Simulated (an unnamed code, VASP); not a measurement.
# SiO2: VASP beside the unnamed code

Wanted: the spread between two codes on one cell, functional and k mesh. Of the first pair: The structure shown is the end of the unnamed-code relaxation below.

Program: the unnamed code. Level of theory: plane waves, with VASP 6.6.1 beside it; LDA. Results are calculated unless marked as measured.

## Step 1: The structure

The cell holds 3 atoms: 1 Si and 2 O. Its edges and angles: a = 2.583 Å, b = 2.583 Å, c = 28.700 Å, α = 90.0°, β = 90.0°, γ = 120.0°. Vacuum lies along c.

## Step 2: unnamed code: relaxation, LDA

The unnamed code runs on its PAW soft_1 files.

This run makes the geometry at which the two programs are then compared.

input.yaml reads:

```yaml
crystal:
  lattice:
    - [2.5826657152, 0.0, 0.0]
    - [-1.2913328576, 2.2366541189, 0.0]
    - [0.0, 0.0, 28.7]
  atoms:
    - { symbol: Si, position: [0.3333333333, 0.6666666667, 0.3484320557] }
    - { symbol: O, position: [0.6666666667, 0.3333333333, 0.3857226351] }
    - { symbol: O, position: [0.6666666667, 0.3333333333, 0.3111414764] }
  periodic: [true, true, false]
kpoints:
  mp_grid: { grid: [12, 12, 1] }
hamiltonian:
  xc: lda
  pseudopotentials: { kind: paw, paw: { folder: soft_1 }, xc_functional: pbe }
scf:
  occupations: { method: gaussian, width: 0.02 }
output:
  forces: true
  stress: true
  eigenvalues: true
  write_density: true
  write_potential: true
  elf: true
  volumetric_format: npy
relax:
  adjacent_minimum: "off"
  f_tol: 0.005
  max_steps: 80
  cell: { stress_2d_tol: 0.02 }
```

Started as:

```sh
$ dft run input.yaml --threads 4 --pin off --max-ram 16384MiB --backend cpu --events-out ev --progress --plain --runs-dir out
```

Numbers of over 12 decimals in the logs are rounded to 6 here.

The program printed:

```text
Engine: dft, aarch64-unknown-linux-gnu
Pseudopotentials: kind: paw
Pseudopotential: Si, paw, valence charge 4, recommended cutoff 420 eV (normal), soft_1/Si.paw
Pseudopotential: O, paw, valence charge 6, recommended cutoff 420 eV (normal), soft_1/O.paw
Functional definition: SPW92
  exchange = slater_x
  correlation = pw_c
Crystal: 3 atoms, lattice volume = 165.786 Å³
Basis set: ecut = 420 eV, 3317 PW (Γ)
Bands: 12, of which v1, the nominal top of the filled ones, is band 8 counted from 1 (7 counted from 0)
Symmetry: 12 space group operations
Space group: P-6m2 (ITA 187), of the structure as read, at distance tolerance 5.5e-5 Å
k-points: 19 of 144 (time reversal used)
Non-local potential: Si, projectors of the file, l = 0: 2, l = 1: 2, l = 2: 1
Non-local potential: O, projectors of the file, l = 0: 2, l = 1: 2, l = 2: 1
PAW form: soft (Blöchl's): semilocal exchange-correlation on the pseudo side does not see the compensation charge
PAW frozen core: Si, regenerated for the run's functional, and the local potential with it (the file was generated under x = pbe(κ = 0.804, μ = 0.219515), c = pbe(β = 0.066725))
PAW frozen core: O, regenerated for the run's functional, and the local potential with it (the file was generated under x = pbe(κ = 0.804, μ = 0.219515), c = pbe(β = 0.066725))
PAW one-centre angular grid: Si, 110 points (default); XC on 64 Gauss nodes
PAW one-centre angular grid: O, 110 points (default); XC on 64 Gauss nodes
Initial density: superposition of atomic densities (neutral atoms: chi_scale 0, normalization atom)
Initial wavefunctions: pseudopotential atomic-orbital guess
Functional: x = slater, c = lda
SCF iter   1: F=—  HF=-1721.627475 eV  |F-HF|=—  |Δ(HF+E_count)|=         —  Δρ=6.48e-2  dr2=6.58e0  ethr=3.10e-3  ⟨swp⟩=14.1  Hψ=2840  notcnv=0
preconditioner: auto → none  [insulator: Δε(μ)=5.343 eV  Ē_g=18.044 eV  σ=0.020 eV  W_gap=1.00  n_scr=16 (ndim 8)  ℏωp=11.5 eV  f_vac=0.800  D(μ)=0.00/eV (n_scr^D=0)  ε∞_Penn≈1.4]
SCF iter   2: F=—  HF=-1720.110202 eV  |F-HF|=—  |Δ(HF+E_count)|=    1.52e0  Δρ=3.77e-2  dr2=1.51e0  ethr=3.10e-3  ⟨swp⟩=6.3  Hψ=1124  notcnv=0
SCF iter   3: F=—  HF=-1719.683616 eV  |F-HF|=—  |Δ(HF+E_count)|=   4.27e-1  Δρ=1.04e-2  dr2=7.50e-2  ethr=3.10e-3  ⟨swp⟩=4.5  Hψ=823  notcnv=0
SCF iter   4: F=—  HF=-1719.668098 eV  |F-HF|=—  |Δ(HF+E_count)|=   1.55e-2  Δρ=1.39e-3  dr2=3.30e-3  ethr=4.69e-4  ⟨swp⟩=3.7  Hψ=541  notcnv=0
SCF iter   5: F=—  HF=-1719.667133 eV  |F-HF|=—  |Δ(HF+E_count)|=   9.65e-4  Δρ=2.69e-4  dr2=5.58e-5  ethr=2.06e-5  ⟨swp⟩=4.7  Hψ=698  notcnv=0
SCF iter   6: F=—  HF=-1719.667140 eV  |F-HF|=—  |Δ(HF+E_count)|=   6.34e-6  Δρ=5.84e-5  dr2=2.18e-6  ethr=3.49e-7  ⟨swp⟩=3.6  Hψ=532  notcnv=0
SCF iter   7: F=—  HF=-1719.667139 eV  |F-HF|=—  |Δ(HF+E_count)|=   1.64e-7  Δρ=1.57e-5  dr2=1.51e-7  ethr=1.36e-8  ⟨swp⟩=2.9  Hψ=428  notcnv=0
SCF iter   8: F=-1719.667139 eV  HF=-1719.667139 eV  |F-HF|=1.61e-9  |Δ(HF+E_count)|=   4.02e-8  Δρ=1.63e-6  dr2=2.25e-9  ethr=6.25e-10  ⟨swp⟩=20.2  Hψ=2957  notcnv=0
SCF 1 converged in 8 iterations: F = -1719.667139 eV  dr2 = 2.25e-9
  greatest PAW one-centre occupation: 0.867 electrons in one spin orbital (limit 2), on the O atom at site 2 (counted from 0), in its partial waves of l = 0
relax step   1: F+E_penalty+E_count = -1719.66713946 eV  Δ(F+E_penalty+E_count) = +0.000e0 eV  max|allowed force component| = 2.611e-4 eV/Å  Δτ_max = 0.0000 Å  P = +0.001 N/m  Ω = 165.786 Å³  fix = [c, alpha, beta]  reactions: c +0.000 N/m  (8 SCF iters, dr2 threshold 1.00e-7 eV, accepted)
Initial density: handed on by an earlier stage of this run
Initial wavefunctions: pseudopotential atomic-orbital guess (no wavefunctions were taken with the density)
iter 1 solved again at ethr=3.24e-7 eV; its pass at ethr=3.10e-3 eV (dr2=5.18e-5 eV) is discarded
SCF iter   1: F=—  HF=-1719.667139 eV  |F-HF|=—  |Δ(HF+E_count)|=         —  Δρ=2.81e-6  dr2=7.44e-9  ethr=3.24e-7  ⟨swp⟩=6.4  Hψ=4175  notcnv=0
eigensolver tolerance schedule: the retry pair's looser diagonalisation over-reported the residual by 6955.41 of it (diagonalisation noise at 2.65 of the residual, at the tolerance the schedule requests for it); recorded, not acted on — ethr = c·dr2/N_el stays at c = 1.0e-1
preconditioner: auto → none  [insulator: Δε(μ)=3.625 eV  Ē_g=16.730 eV  σ=0.020 eV  W_gap=1.00  n_scr=16 (ndim 8)  ℏωp=11.5 eV  f_vac=0.811  D(μ)=0.00/eV (n_scr^D=0)  ε∞_Penn≈1.5]
SCF iter   2: F=—  HF=-1719.667139 eV  |F-HF|=—  |Δ(HF+E_count)|=   4.57e-7  Δρ=2.19e-6  dr2=1.08e-8  ethr=4.65e-11  ⟨swp⟩=6.0  Hψ=879  notcnv=0
SCF iter   3: F=—  HF=-1719.667139 eV  |F-HF|=—  |Δ(HF+E_count)|=   2.95e-9  Δρ=6.41e-7  dr2=1.04e-9  ethr=4.65e-11  ⟨swp⟩=2.8  Hψ=373  notcnv=0
SCF iter   4: F=—  HF=-1719.667139 eV  |F-HF|=—  |Δ(HF+E_count)|=  2.65e-10  Δρ=1.75e-7  dr2=1.35e-10  ethr=6.53e-12  ⟨swp⟩=3.8  Hψ=548  notcnv=0
SCF iter   5: F=—  HF=-1719.667139 eV  |F-HF|=—  |Δ(HF+E_count)|=  4.18e-11  Δρ=7.13e-8  dr2=5.41e-12  ethr=1.00e-12  ⟨swp⟩=3.4  Hψ=439  notcnv=0
SCF iter   6: F=-1719.667139 eV  HF=-1719.667139 eV  |F-HF|=4.09e-12  |Δ(HF+E_count)|=  6.82e-12  Δρ=2.38e-8  dr2=1.16e-12  ethr=1.00e-12  ⟨swp⟩=12.2  Hψ=1846  notcnv=0
SCF 2 converged in 6 iterations: F = -1719.667139 eV  dr2 = 1.16e-12
  greatest PAW one-centre occupation: 0.867 electrons in one spin orbital (limit 2), on the O atom at site 1 (counted from 0), in its partial waves of l = 0
relax step   2: F+E_penalty+E_count = -1719.66713946 eV  Δ(F+E_penalty+E_count) = -8.395e-10 eV  max|allowed force component| = 3.039e-4 eV/Å  Δτ_max = 0.0000 Å  P = +0.001 N/m  Ω = 165.786 Å³  fix = [c, alpha, beta]  reactions: c +0.000 N/m  stress off target by 9.42e-4 N/m on what of the cell is left free  SCF on the basis re-selected at this cell (its energy is not comparable with the rows above)  (6 SCF iters)
basis re-selected at this cell: Δ(F+E_penalty+E_count) = -8.395e-10 eV, ΔP = +0.000 N/m vs the last step (what re-selecting the basis moved, of the pressure what is left beyond the Pulay correction that the steps carried, after the strain that the cell walked since its last selection, with what the two solves' SCF thresholds leave and, on support functions, any second-order correction that the steps lacked; it is no  [...]
WARN: The output density's exchange-correlation potential varies sharply where the density is thin. Do not read a vacuum level from v_tot or v_xc, or from such a field of the output density. On a cell that repeats whose density bears no net charge and no dipole along the vacuum's axis use v_es (v_loc + v_h of the components); under efield.dipole_correction with no amplitude use v_es + v_field, which holds any externa [...]
SCF converged after 6 iterations
Free energy (F): -1719.667139 eV
Harris-Foulkes:  -1719.667139 eV  (|F-HF|=4.09e-12)
Internal energy: -1719.667139 eV  (E = F + TS)
E sigma→0 (E₀):  -1719.667139 eV
Fermi energy:    -7.206608 eV
--- Per-component energies (eV) ---
  E_band       = -266.829609
  E_kinetic    = 387.934368
  E_local      = -24651.632081  (includes V_loc(G=0)·N_el)
  E_nonlocal   = 129.558695
  E_hartree    = 12095.588825
  E_xc         = -199.478629
  E_vxc        = -232.805326  (∫ρ·V_xc dr)
  E_paw        = -788.506937  (= ΣΔE_a)
  E_vpaw       = -91.064560  (= ΣTr[D̂ρ^β])
  E_aug_tail   = 0.001596  (compensation charges beyond the density's cutoff)
  E_ewald      = 11306.588850
  E_core_change = 0.278174  (= ΣΔE_core)
  E_smearing   = -0.000000  (= −TS)
  E_closure    = 0.000000  (closes the sum)
  Σ components = -1719.667139   (vs F -1719.667139, Δ=0.00e0)
--- Forces (eV/Å), atoms counted from 1 ---
  atom   1  Si    -0.00000000    -0.00000000     0.00000000
  atom   2  O      0.00000000     0.00000000     0.00030391
  atom   3  O     -0.00000000     0.00000000    -0.00030391
  max |Σ_I F_I| component: 1.48e-16 eV/Å
--- 2D stress c σ (N/m, compression-positive) ---
        0.000942       0.000000       0.000000
        0.000000       0.000942       0.000000
        0.000000       0.000000       0.000000
  P = ½ c Tr σ = 0.0009 N/m
--- Band table (eV; the first three rows and the last of 19) ---
  k-point 0: bands = [... 4 lower, -11.1594, -10.2897, -9.7069, -9.7069, -5.3940, -0.5063 (-0.5073°), -0.2830, 0.2995]
  k-point 1: bands = [... 4 lower, -11.2831, -10.2467, -10.1367, -9.7968, -4.8937, -0.2536 (-0.2549°), -0.1013, 0.5573]
  k-point 2: bands = [... 4 lower, -11.6021, -11.2961, -10.0341, -10.0234, -4.0911, 0.2918 (0.2913°), 0.3997, 0.6203]
  k-point 18: bands = [... 4 lower, -14.2046, -13.4116, -13.1335, -9.0193, -3.4489, -0.8788, 4.8242, 5.0128]
  ° read free of the cell's end (the report's vacuum.weakly_bound_levels)
--- Relaxed structure (1 steps of the walk, 1 accepted, 1 SCFs on fresh bases) ---
  F+E_penalty+E_count = -1719.66713946 eV   max|allowed force component| = 3.039e-4 eV/Å   (the final SCF, on the basis selected at the relaxed cell)
  cell:  # Å, volume = 165.7864 Å³
    - [2.582665715231, 0.0, 0.0]
    - [-1.291333, 2.236654, 0.0]
    - [0.0, 0.0, 28.7]
  atoms:
    - { symbol: Si, position: [0.333333, 0.666667, 0.348432] }
    - { symbol: O, position: [0.666667, 0.333333, 0.385723] }
    - { symbol: O, position: [0.666667, 0.333333, 0.311141] }
```

Elapsed: 4 s, on 4 threads of Arm Neoverse V1, shared host; peak memory 0.42 GiB.

## Step 3: VASP: single point, LDA, relaxed cell, pair 1

The same cell, functional (in two slightly different forms), mesh and smearing now go to VASP, with its own data sets.

Lines of VASP's logs that name or quote its potential files are left out.

INCAR reads:

```
SYSTEM = SiO2
PREC = Accurate
ENCUT = 520
EDIFF = 1E-06
NELM = 120
ISMEAR = 0
SIGMA = 0.02
LREAL = .FALSE.
ALGO = Normal
GGA = CA
NBANDS = 14
LORBIT = 11
LWAVE = .FALSE.
LCHARG = .FALSE.
ISIF = 2
LDIPOL = .TRUE.
IDIPOL = 3
DIPOL = 0.5 0.5 0.348
LVHAR = .TRUE.
LASPH = .TRUE.
GGA_COMPAT = .FALSE.
EFERMI = MIDGAP
NELMDL = -8
KPAR = 2
```

POSCAR reads:

```
SiO2
1.0
    2.5826657152      0.0000000000      0.0000000000
   -1.2913328576      2.2366541189      0.0000000000
    0.0000000000      0.0000000000     28.7000000000
Si O
1 2
Direct
    0.3333333333      0.6666666667      0.3484320557
    0.6666666667      0.3333333333      0.3857226351
    0.6666666667      0.3333333333      0.3111414764
```

KPOINTS reads:

```
Automatic mesh
0
Gamma
12 12 1
0 0 0
```

The projector-augmented-wave data sets are Si and O (LDA family, release 64).

Started as:

```sh
$ mpirun -np 2 vasp_std
```

The program printed:

```text
[banner, memory and clock lines left out]
running    2 mpi-ranks, on    1 nodes
 distrk:  each k-point on    1 cores,    2 groups
 distr:  one band on    1 cores,    1 groups

 POSCAR found type information on POSCAR SiO
 POSCAR found :  2 types and       3 ions
 LDA part: xc-table for (Slater(with rela. corr.)+CA(PZ))
 , standard interpolation
 POSCAR, INCAR and KPOINTS ok, starting setup
 FFT: planning ... GRIDC
 FFT: planning ... GRID_SOFT
 FFT: planning ... GRID
 WAVECAR not read
 entering main loop
       N       E                     dE             d eps       ncg     rms          rms(c)
DAV:   1     0.123921069107E+03    0.12392E+03   -0.65563E+03   604   0.846E+02
DAV:   2    -0.122447632777E+02   -0.13617E+03   -0.12091E+03   880   0.194E+02
DAV:   3    -0.249567190899E+02   -0.12712E+02   -0.12616E+02   676   0.745E+01
DAV:   4    -0.251635929179E+02   -0.20687E+00   -0.20630E+00   712   0.106E+01
DAV:   5    -0.251680771632E+02   -0.44842E-02   -0.44823E-02   676   0.148E+00
DAV:   6    -0.251682096250E+02   -0.13246E-03   -0.13245E-03   718   0.248E-01
DAV:   7    -0.251682145112E+02   -0.48862E-05   -0.48862E-05   736   0.443E-02
DAV:   8    -0.251682147159E+02   -0.20471E-06   -0.20468E-06   638   0.849E-03    0.114E+01
DAV:   9    -0.229461652544E+02    0.22220E+01   -0.68887E+00   682   0.212E+01    0.534E+00
DAV:  10    -0.229192651548E+02    0.26900E-01   -0.37216E-01   706   0.466E+00    0.208E+00
DAV:  11    -0.228965925412E+02    0.22673E-01   -0.22399E-02   694   0.142E+00    0.674E-01
DAV:  12    -0.228931775918E+02    0.34149E-02   -0.36285E-03   694   0.561E-01    0.118E-01
DAV:  13    -0.228932617041E+02   -0.84112E-04   -0.23399E-04   664   0.118E-01    0.497E-02
DAV:  14    -0.228933155323E+02   -0.53828E-04   -0.24176E-05   714   0.400E-02    0.131E-02
DAV:  15    -0.228934038328E+02   -0.88300E-04   -0.97382E-06   676   0.223E-02    0.485E-03
DAV:  16    -0.228934513648E+02   -0.47532E-04   -0.25105E-06   706   0.102E-02    0.526E-03
DAV:  17    -0.228935489487E+02   -0.97584E-04   -0.13322E-05   604   0.141E-02    0.393E-03
DAV:  18    -0.228935554709E+02   -0.65222E-05   -0.65509E-07   642   0.558E-03    0.143E-03
DAV:  19    -0.228935698688E+02   -0.14398E-04   -0.35016E-07   560   0.258E-03    0.647E-04
DAV:  20    -0.228935767001E+02   -0.68313E-05   -0.11687E-07   542   0.158E-03    0.573E-04
DAV:  21    -0.228935826312E+02   -0.59310E-05   -0.23223E-07   520   0.164E-03    0.206E-04
DAV:  22    -0.228935839219E+02   -0.12908E-05   -0.28696E-08   512   0.789E-04    0.160E-04
DAV:  23    -0.228935849513E+02   -0.10293E-05   -0.30049E-08   482   0.512E-04    0.121E-04
DAV:  24    -0.228935850828E+02   -0.13153E-06   -0.47199E-09   572   0.268E-04
   1 F= -.22893585E+02 E0= -.22893585E+02  d E =0.000000E+00
```

From OUTCAR (step 3):

```text
ion  position               nearest neighbor table
   1  0.333  0.667  0.348-   3 1.84   3 1.84   3 1.84   2 1.84   2 1.84   2 1.84
   2  0.667  0.333  0.386-   1 1.84   1 1.84   1 1.84
   3  0.667  0.333  0.311-   1 1.84   1 1.84   1 1.84

  LATTYP: Found a hexagonal cell.
 ALAT       =     2.5826657152
 C/A-ratio  =    11.1125492669

 Subroutine GETGRP returns: Found 12 space group operations
 (whereof  6 operations were pure point group operations)

The static configuration has the point symmetry C_3v.
 The point group associated with its full space group is D_3h.

 Found     19 irreducible k-points:

   k-points           NKPTS =     19   k-points in BZ     NKDIM =     19   number of bands    NBANDS=     14

   dimension x,y,z NGX =    20 NGY =   20 NGZ =  216
   dimension x,y,z NGXF=    40 NGYF=   40 NGZF=  432

   ENCUT  =  520.0 eV  38.22 Ry    6.18 a.u.   4.80  4.80 53.36*2*pi/ulx,y,z

   NELECT =      16.0000    total number of electrons

 k-points in reciprocal lattice and weights: Automatic mesh
   0.00000000  0.00000000  0.00000000       0.007
   0.08333333  0.00000000  0.00000000       0.042
   0.16666667 -0.00000000  0.00000000       0.042
   0.25000000  0.00000000  0.00000000       0.042
   0.33333333 -0.00000000  0.00000000       0.042
   0.41666667 -0.00000000  0.00000000       0.042
   0.50000000  0.00000000  0.00000000       0.021
   0.08333333  0.08333333  0.00000000       0.042
   0.16666667  0.08333333  0.00000000       0.083
[...]
0.33333333  0.25000000  0.00000000       0.083
   0.33333333  0.33333333  0.00000000       0.014

 dipolmoment           0.000000      0.000000      0.000001 electrons x Angstroem

 average (electrostatic) potential at core
       1 -97.7800       2 -82.0734       3 -82.0734

 E-fermi :  -4.9045

 k-point     1 :       0.0000    0.0000    0.0000
  band No.  band energies     occupation
    ...
      4      -8.8636      2.00000
      5      -8.8636      2.00000
      6      -7.9669      2.00000
      7      -7.4013      2.00000
      8      -7.4013      2.00000
      9      -3.1148      0.00000
     10       1.8400      0.00000
     11       2.0677      0.00000
     12       2.4301      0.00000
     13       2.5949      0.00000
    ...

 k-point     2 :       0.0833    0.0000    0.0000
  band No.  band energies     occupation
    ...
      4      -9.5965      2.00000
      5      -8.9875      2.00000
      6      -7.9353      2.00000
      7      -7.8215      2.00000
      8      -7.4919      2.00000
      9      -2.6122      0.00000
     10       2.0967      0.00000
     11       2.2502      0.00000
     12       2.6335      0.00000
     13       2.8397      0.00000
    ...

 k-point     3 :       0.1667   -0.0000    0.0000
  band No.  band energies     occupation
    ...
      4     -11.1319      2.00000
      5      -9.3071      2.00000
      6      -8.9971      2.00000
      7      -7.7311      2.00000
      8      -7.6988      2.00000
      9      -1.8094      0.00000
     10       2.6139      0.00000
     11       2.7534      0.00000
     12       2.9357      0.00000
     13       3.2535      0.00000
    ...

  Total        0.2766283      0.2766283      0.1386387      0.0000000      0.0000000     -0.0000000
  in kB        2.6733649      2.6733649      1.3398194      0.0000000      0.0000000     -0.0000000
  external PRESSURE =       2.2288498 kB  Pullay stress =       0.0000000 kB

  energy-cutoff  :      520.00
  volume of cell :      165.79
      direct lattice vectors                 reciprocal lattice vectors
     2.582665715  0.000000000  0.000000000     0.387196839  0.223548199  0.000000000
    -1.291332858  2.236654119  0.000000000     0.000000000  0.447096398  0.000000000
     0.000000000  0.000000000 28.700000000     0.000000000  0.000000000  0.034843206

 POSITION                                       TOTAL-FORCE (eV/Angst)
 -----------------------------------------------------------------------------------
     -0.00000      1.49110     10.00000         0.000000     -0.000000      0.000000
      1.29133      0.74555     11.07024        -0.000000      0.000000      0.089541
      1.29133      0.74555      8.92976         0.000000      0.000000     -0.089541
 -----------------------------------------------------------------------------------
    total drift:                               -0.000001      0.000001      0.000002

  FREE ENERGIE OF THE ION-ELECTRON SYSTEM (eV)
  ---------------------------------------------------
  free  energy   TOTEN  =       -22.8935850828 eV

  energy  without entropy=      -22.8935850828  energy(sigma->0) =      -22.89358508

 vacuum level on the upper side and lower side of the slab         2.348         2.348

 total charge
# of ion       s       p       d       tot
------------------------------------------
    1        0.625   0.875   0.000   1.500
    2        1.574   3.509   0.000   5.083
    3        1.574   3.509   0.000   5.083
--------------------------------------------------
tot          3.772   7.894   0.000  11.666

[... 3 further parts left out ...]
```

The gap is read on the k-mesh alone, so it is an upper bound where the band edges lie off the mesh.

## Step 4: Differences

Known differences besides the potentials themselves: the two LDA forms differ slightly; the unnamed code cuts the interaction across the vacuum, VASP repeats the sheet with a dipole correction (LDIPOL); the cutoff is 420 eV in the unnamed code and 520 eV in VASP; VASP's log shows a relativistic correction to its local exchange, the unnamed code's none. Total energies have different zeros and are not compared.

The two programs side by side:

```tsv
quantity	unnamed code	VASP	difference
gap on the k mesh (eV)	3.625	3.579	+0.046
```

Forces (eV/Å; atoms numbered as in POSCAR):

```tsv
atom	unnamed code x, y, z	VASP x, y, z
Si1	0.000, 0.000, 0.000	0.000, 0.000, 0.000
O2	0.000, 0.000, 0.000	0.000, 0.000, 0.090
O3	0.000, 0.000, 0.000	0.000, 0.000, -0.090
```

The forces differ by 42 meV/Å r.m.s., where the r.m.s. force is 0.000 eV/Å in the unnamed code and 0.042 eV/Å in VASP: the atoms lie near their places of rest in the unnamed code, so a percentage would say little (all taken over all components). A gap on the mesh is an upper bound, since the band edges may lie between its points. Where the cell holds vacuum, a pressure given here is an average over it and none of the material.

[end of part 1 of 2]

[Lines on the potential files, build, host, timing and source positions are cut from VASP's logs without a mark.]

[Logs are printed without paths, hosts, clocks, repeated set-up lines and the standing remarks that a program may print on its own settings, such as how far it seeks lower states.]

[Hosts, paths, dates, database ids (printed as entryN), source tags and the programs' standing remarks are cut or masked in the printed files.]

[VASP runs that did not converge can be left out without a line of their own.]
